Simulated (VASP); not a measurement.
MgCdO:

```xyz
3
Lattice="3.8839 0.0000 0.0000 -1.9420 3.3636 0.0000 0.0000 0.0000 4.0314" Properties=species:S:1:pos:R:3 pbc="T T T"
Mg    0.0000    0.0000    2.0157
Cd    0.0000    2.2424    0.0000
O     1.9420    1.1212    0.0000
```

Base run:

* Program: VASP 6.6.1
* Functional: PBE
* Potentials or basis: VASP PAW PBE potentials, release 64 (Mg, Cd, O)
* Cutoff: 520 eV
* k mesh: 12 × 12 × 12
* Occupations: gaussian, width 0.1 eV
* Spin: no spin polarisation

Its results: band gap on the k mesh zero (band 10 reaches 3.65 eV, above the bottom of band 11 at 2.35 eV); pressure 0.5 GPa.

The run is repeated on the same cell with these changes: potentials or basis from VASP PAW PBE potentials, release 64 (Mg, Cd, O) to VASP PAW PBE potentials, release 64 (Mg_sv, Cd_sv_GW, O); cutoff from 520 eV to 600 eV; further incar settings from ALGO = Normal; EDIFF = 1e-06; NBANDS = 17 to ALGO = Normal; EDIFF = 1e-06; NBANDS = 25; valence electrons from 20 to 36. What comes out?

Band gap on the k mesh zero (band 18 reaches 5.00 eV, above the bottom of band 19 at 3.71 eV); pressure -0.5 GPa.

Caveats: the cutoff is under 1.25 times the usual one of these potentials, so pressure, stress and relaxed cells hold a basis-set (Pulay) error (some runs).

A closer look at the VASP input:

A setting needs another look in one of the VASP runs behind these results (MgCdO, PBE, 12×12×12 mesh, Mg_sv Cd_sv_GW). ENCUT = 600 eV leaves little margin over the default cutoff (ENMAX) of the Mg_sv potential. An incomplete basis shows most in the stress, where it acts as a false pressure (Pulay stress), and so also in a relaxed cell. The usual choice for stresses is about 1.3 times the largest ENMAX.

The run was repeated with this line in the INCAR, all else as before:

```
ENCUT = 650
```

|  | first run | second run |
| --- | --- | --- |
| pressure (GPa) | -0.49 | -0.37 |

Here the changes are small in absolute terms, which could only be known by checking.

Both runs used VASP 6.6.1, the later one in a build with local bug fixes that don't change this comparison. The second took 94 s on one core of an Intel Xeon 6975P-C, on a shared host.

Launch command of the runs: `mpirun -np 1 vasp_std > vasp.out`
